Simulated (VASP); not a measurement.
# Os in VASP: work function with PBE

Aim: the work function of Os with PBE.

All numbers are computed with VASP 6.6.1; they aren't measurements. Logs are shortened: lines on timing, memory, paths and dates and some standing lists are left out, and cuts for length are marked.

## Step 1: The undisturbed slab

The cell holds a slab with vacuum, 5 atoms: a = 2.734 Å, b = 2.734 Å, c = 23.639 Å, α = 90.00°, β = 90.00°, γ = 120.00°.

The slab is cut from a database's or a generator's crystal, which needn't be the stable form of the element.

## Step 2: Work function, PBE (the (0 0 1) slab of Os, cut from the database cell, not relaxed)

Input file INCAR:

```
SYSTEM = Os
ALGO = Fast ; DIPOL = 0.5 0.5 0.500
EDIFF = 1E-6 ; ENCUT = 520
GGA = PE ; IDIPOL = 3
ISIF = 2 ; ISMEAR = 0
LASPH = .TRUE. ; LCHARG = .TRUE.
LDIPOL = .TRUE. ; LELF = .TRUE.
LREAL = .FALSE. ; LVACPOTAV = .TRUE.
LVHAR = .TRUE. ; LWAVE = .FALSE.
NELM = 60 ; PREC = Accurate
SIGMA = 0.05
```

Input file KPOINTS:

```
k-points
0
G
  11 11 1
  0 0 0
```

Input file POSCAR:

```
Os
1.0
    2.7340999755      0.0000000000      0.0000000000
   -1.3670499877      2.3678000353      0.0000000000
    0.0000000000      0.0000000000     23.6394000000
Os
5
Direct
    0.3333333333      0.6666666666      0.3172669357
    0.6666666667      0.3333333334      0.4086334679
    0.3333333333      0.6666666666      0.5000000000
    0.6666666667      0.3333333334      0.5913665321
    0.3333333333      0.6666666666      0.6827330643
```

Potentials or basis: VASP PAW PBE potentials, release 64 (Os).

The run is started by

```
$ cat potpaw_PBE.64/Os/POTCAR > POTCAR
$ mpirun -np 1 vasp_std > vasp.out
```

OUTCAR:

```text
SYSTEM = Os
   EDIFF = 1E-6
   ENCUT = 520
   GGA = PE
   ISIF = 2
   ISMEAR = 0
   LASPH = .TRUE.
   LREAL = .FALSE.
   NELM = 60
   PREC = Accurate

 ion  position               nearest neighbor table
   1  0.333  0.667  0.317-   2 2.68   2 2.68   2 2.68
   2  0.667  0.333  0.409-   3 2.68   3 2.68   3 2.68   1 2.68   1 2.68   1 2.68
   3  0.333  0.667  0.500-   2 2.68   4 2.68   2 2.68   4 2.68   2 2.68   4 2.68
   4  0.667  0.333  0.591-   3 2.68   3 2.68   3 2.68   5 2.68   5 2.68   5 2.68
   5  0.333  0.667  0.683-   4 2.68   4 2.68   4 2.68

  LATTYP: Found a hexagonal cell.
 ALAT       =     2.7340999755
 C/A-ratio  =     8.6461359174

  Lattice vectors:

 A1 = (   2.7340999755,   0.0000000000,   0.0000000000)
 A2 = (  -1.3670499877,   2.3678000353,   0.0000000000)
 A3 = (   0.0000000000,   0.0000000000,  23.6394000000)

Analysis of symmetry for initial positions (statically):
=====================================================================
 Subroutine PRICEL returns:
 Original cell was already a primitive cell.

 Routine SETGRP: Setting up the symmetry group for a
 hexagonal supercell.

 Subroutine GETGRP returns: Found 12 space group operations
 (whereof 12 operations were pure point group operations)
 out of a pool of 24 trial point group operations.

The static configuration has the point symmetry D_3h.

Analysis of symmetry for dynamics (positions and initial velocities):
=====================================================================
 Subroutine PRICEL returns:
 Original cell was already a primitive cell.

 Routine SETGRP: Setting up the symmetry group for a
 hexagonal supercell.

 Subroutine GETGRP returns: Found 12 space group operations
 (whereof 12 operations were pure point group operations)
 out of a pool of 24 trial point group operations.

The dynamic configuration has the point symmetry D_3h.

 Subroutine INISYM returns: Found 12 space group operations
 (whereof 12 operations are pure point group operations),
 and found     1 'primitive' translations

----------------------------------------------------------------------------------------

                                     Primitive cell

  volume of cell :     153.0368

  direct lattice vectors                    reciprocal lattice vectors
     2.734099975  0.000000000  0.000000000     0.365751073  0.211166480  0.000000000
    -1.367049988  2.367800035  0.000000000     0.000000000  0.422332961  0.000000000
     0.000000000  0.000000000 23.639400000     0.000000000  0.000000000  0.042302258

  length of vectors
     2.734099975  2.734099976 23.639400000     0.422332961  0.422332961  0.042302258

  position of ions in fractional coordinates (direct lattice)
     0.333333333  0.666666667  0.317266936
     0.666666667  0.333333333  0.408633468
     0.333333333  0.666666667  0.500000000
     0.666666667  0.333333333  0.591366532
     0.333333333  0.666666667  0.682733064

  ion indices of the primitive-cell ions
   primitive index   ion index
                 1           1
                 2           2
                 3           3
                 4           4
                 5           5

----------------------------------------------------------------------------------------

 KPOINTS: k-points

Automatic generation of k-mesh.
 Grid dimensions read from file:
 generate k-points for:   11   11    1

 Generating k-lattice:

  Cartesian coordinates                     Fractional coordinates (reciprocal lattice)
     0.033250098  0.019196953  0.000000000     0.090909091  0.000000000  0.000000000
     0.000000000  0.038393906  0.000000000     0.000000000  0.090909091  0.000000000
     0.000000000  0.000000000  0.042302258     0.000000000  0.000000000  1.000000000

  Length of vectors
     0.038393906  0.038393906  0.042302258

  Shift w.r.t. Gamma in fractional coordinates (k-lattice)
     0.000000000  0.000000000  0.000000000

 Subroutine IBZKPT returns following result:
 ===========================================

 Found     16 irreducible k-points:

 Following reciprocal coordinates:
            Coordinates               Weight
  0.000000  0.000000  0.000000      1.000000
  0.090909 -0.000000  0.000000      6.000000
  0.181818  0.000000  0.000000      6.000000
  0.272727  0.000000  0.000000      6.000000
  0.363636  0.000000  0.000000      6.000000
  0.454545 -0.000000  0.000000      6.000000
[... 8 lines left out ...]
  0.272727  0.272727  0.000000      6.000000
  0.363636  0.272727  0.000000      6.000000
   k-points           NKPTS =     16   k-points in BZ     NKDIM =     16   number of bands    NBANDS=     24
   number of dos      NEDOS =    301   number of ions     NIONS =      5
   total plane-waves  NPLWV =  72000
   dimension x,y,z NGX =    20 NGY =   20 NGZ =  180
   dimension x,y,z NGXF=    40 NGYF=   40 NGZF=  360
   ions per type =               5
   NGX,Y,Z   is equivalent  to a cutoff of  12.16, 12.16, 12.66 a.u.
   NGXF,Y,Z  is equivalent  to a cutoff of  24.32, 24.32, 25.32 a.u.
 SYSTEM =  Os
   PREC   = accura    normal or accurate (medium, high low for compatibility)
   ISTART =      0    job   : 0-new  1-cont  2-samecut
   ICHARG =      2    charge: 1-file 2-atom 10-const
   ISPIN  =      1    spin polarized calculation?
   LNONCOLLINEAR =      F non collinear calculations
   LSORBIT =      F    spin-orbit coupling
   LASPH  =      T    aspherical Exc in radial PAW
   ENCUT  =  520.0 eV  38.22 Ry    6.18 a.u.   5.08  5.08 43.95*2*pi/ulx,y,z
   NELM   =     60;   NELMIN=  2; NELMDL= -5     # of ELM steps
   EDIFF  = 0.1E-05   stopping-criterion for ELM
   LREAL  =      F    real-space projection
   EDIFFG = 0.1E-04   stopping-criterion for IOM
   NSW    =      0    number of steps for IOM
   IBRION =     -1    ionic relax: 0-MD 1-quasi-New 2-CG
   NFREE  =      0    steps in history (QN), initial steepest desc. (CG)
   ISIF   =      2    stress and relaxation
   ISYM   =      2    0-nonsym 1-usesym 2-fastsym
   POTIM  = 0.5000    time-step for ionic-motion
   TEBEG  =    0.0;   TEEND  =   0.0 temperature during run
   PSTRESS=    0.0 pullay stress
   NELECT =      40.0000    total number of electrons
   NUPDOWN=      -1.0000    fix difference up-down
   EMIN   =  10.00;   EMAX   =-10.00  energy-range for DOS
   EFERMI =   0.00;   METHOD = LEGACY
   ISMEAR =     0;   SIGMA  =   0.05  broadening in eV -4-tet -1-fermi 0-gaus
   EFERMI_NEDOS =   21; number of points for ismear=-14 and -15
   IALGO  =     68    algorithm
   IMIX   =      4    mixing-type and parameters
     AMIX     =   0.40;   BMIX     =  1.00
     AMIX_MAG =   1.60;   BMIX_MAG =  1.00
  volume/ion in A,a.u.               =      30.61       206.55
  Fermi-wavevector in a.u.,A,eV,Ry     =   1.046718  1.978010 14.906785  1.095618
  Thomas-Fermi vector in A             =   2.181568
   LORBIT       =      0    0 simple, 1 ext, 2 COOP (PROOUT), +10 PAW based schemes
   GGA     = PE    functional components
   LHFCALC =     F    Hartree Fock is set to
   AEXX    =    0.0000 exact exchange contribution
   IVDW    =     0    specifies the selected vdW correction
   LEPSILON=     F    determine dielectric tensor
   LRPA    =     F    only Hartree local field effects (RPA)
 non-spin polarized calculation
 RMM-DIIS sequential band-by-band and
 Gauss-broadening in eV      SIGMA  =   0.05
  energy-cutoff  :      520.00
  volume of cell :      153.04
 maximum number of plane-waves:      4151
   NGX = 11   NGY = 11   NGZ = 87

 dipolmoment           0.000000      0.000000      0.000000 electrons x Angstroem

 number of electron      39.9999999 magnetization

 dipolmoment           0.000000      0.000000     -0.000000 electrons x Angstroem

 Free energy of the ion-electron system (eV)
  ---------------------------------------------------
  ext. energy  EPLUGINS =         0.00000000
  ---------------------------------------------------
  free energy    TOTEN  =       -53.77506280 eV

  energy without entropy =      -53.76973602  energy(sigma->0) =      -53.77239941

 E-fermi :   1.4784     XC(G=0):  -7.3180

 val. band max:        1.4650394678   @ k =   0.0000   0.0000   0.0000
 cond. band min:       1.4873167388   @ k =   0.1818   0.0909   0.0000
 fundamental gap:      0.0222772710
 Fermi energy:         1.4783998714

 k-point     1 :       0.0000    0.0000    0.0000
  band No.  band energies     occupation
      1      -9.0807      2.00000
      2      -7.9418      2.00000
      3      -6.6426      2.00000
      4      -6.0985      2.00000
      5      -5.9809      2.00000
      6      -1.8135      2.00000
[... 16 lines left out ...]
     23       1.4650      1.29449
     24       1.7854      0.00000

 k-point     2 :       0.0909   -0.0000    0.0000
  band No.  band energies     occupation
      1      -8.7557      2.00000
      2      -7.6300      2.00000
      3      -6.3255      2.00000
      4      -5.7942      2.00000
      5      -5.6494      2.00000
      6      -2.2707      2.00000
[... 16 lines left out ...]
     23       1.0009      2.00000
     24       1.3699      1.99786

 k-point     3 :       0.1818    0.0000    0.0000
  band No.  band energies     occupation
      1      -7.8712      2.00000
      2      -6.8257      2.00000
      3      -5.5566      2.00000
      4      -5.0862      2.00000
      5      -4.8293      2.00000
      6      -2.9834      2.00000
[... 16 lines left out ...]
     23       0.8772      2.00000
     24       1.3132      2.00000
[... 298 lines left out ...]
 k-point    15 :       0.2727    0.2727    0.0000
  band No.  band energies     occupation
      1      -4.8378      2.00000
      2      -4.7226      2.00000
      3      -4.4186      2.00000
      4      -4.3151      2.00000
      5      -3.7389      2.00000
      6      -3.4626      2.00000
[... 16 lines left out ...]
     23       2.9588      0.00000
     24       3.7791      0.00000

 k-point    16 :       0.3636    0.2727    0.0000
  band No.  band energies     occupation
      1      -4.8592      2.00000
      2      -4.5795      2.00000
      3      -4.2331      2.00000
      4      -3.9768      2.00000
      5      -3.7840      2.00000
      6      -3.5228      2.00000
[... 16 lines left out ...]
     23       2.9471      0.00000
     24       3.2607      0.00000

------------------------ aborting loop because EDIFF is reached ----------------------------------------

  FORCE on cell =-STRESS in cart. coord.  units (eV):
  Direction    XX          YY          ZZ          XY          YZ          ZX
  --------------------------------------------------------------------------------------
  -------------------------------------------------------------------------------------
  Total       -2.3269618     -2.3269618     -0.8830734     -0.0000000      0.0000000      0.0000000
  in kB      -24.3614976    -24.3614976     -9.2450976     -0.0000000      0.0000000      0.0000000
  external PRESSURE =     -19.3226976 kB  Pullay stress =       0.0000000 kB

 VOLUME and BASIS-vectors are now :
 -----------------------------------------------------------------------------
  energy-cutoff  :      520.00
  volume of cell :      153.04
      direct lattice vectors                 reciprocal lattice vectors
     2.734099975  0.000000000  0.000000000     0.365751073  0.211166480  0.000000000
    -1.367049988  2.367800035  0.000000000     0.000000000  0.422332961  0.000000000
     0.000000000  0.000000000 23.639400000     0.000000000  0.000000000  0.042302258

 POSITION                                       TOTAL-FORCE (eV/Angst)
 -----------------------------------------------------------------------------------
      0.00000      1.57853      7.50000         0.000000     -0.000000      0.611894
      1.36705      0.78927      9.65985        -0.000000     -0.000000     -1.034319
      0.00000      1.57853     11.81970        -0.000000     -0.000000      0.000000
      1.36705      0.78927     13.97955        -0.000000      0.000000      1.034319
      0.00000      1.57853     16.13940         0.000000     -0.000000     -0.611894
 -----------------------------------------------------------------------------------
    total drift:                                0.000000     -0.000000     -0.000000

  FREE ENERGIE OF THE ION-ELECTRON SYSTEM (eV)
  ---------------------------------------------------
  free  energy   TOTEN  =       -53.7750627954 eV

  energy  without entropy=      -53.7697360192  energy(sigma->0) =      -53.77239941

 vacuum level on the upper side and lower side of the slab         6.788         6.788
```

Run time: 1.9 min. Hardware: 1 thread of Intel Xeon Platinum 8559C (Emerald Rapids), shared host; peak memory 0.27 GiB.

Results:

| Quantity | Value |
| --- | --- |
| Free energy | -53.7751 eV |
| Largest force | 1.034 eV/Å |
| Work function of the upper face | 5.31 eV |
| Work function of the lower face | 5.31 eV |

Forces in eV/Å, atoms in the order of the input:
```
Os   0.000  0.000  0.612
Os   0.000  0.000 -1.034
Os   0.000  0.000  0.000
Os   0.000  0.000  1.034
Os   0.000  0.000 -0.612
```

Caveat: the bands computed are all filled at some k points, so no gap is given. The run has no spin-orbit coupling, so splittings on Os are missing.

Refining the calculation:

There is a warning in the output of the VASP run above:

```
Your highest band is occupied at some k-points! Unless you are
performing a calculation for an insulator or semiconductor, without
unoccupied bands, you have included TOO FEW BANDS!! Please increase
the parameter NBANDS in file INCAR to ensure that the highest band
is unoccupied at all k-points. It is always recommended to include
a few unoccupied bands to accelerate the convergence of
molecular-dynamics runs (even for insulators or semiconductors),
since the presence of unoccupied bands improves wavefunction
prediction and helps to suppress 'band-crossings'.
```

With 24 bands the highest one wasn't always empty. A run without an empty band can't tell whether further states should be occupied, and if they should, its results are off.

So the calculation was run again with this line in the INCAR, all else as before:

```
NBANDS = 34
```

The warning no longer appears.

|  | first run | second run |
| --- | --- | --- |
| energy per atom, σ → 0 (eV) | -10.7545 | -10.7545 |
| pressure (GPa) | -1.93 | -1.93 |
| largest force on an atom (eV/Å) | 1.034 | 1.041 |

Here the values hardly move, which could only be known by checking.

Both runs used VASP 6.6.1, the later one in a build with local bug fixes. The second took 77 s on one core of an Intel Xeon 6975P-C, on a shared host.
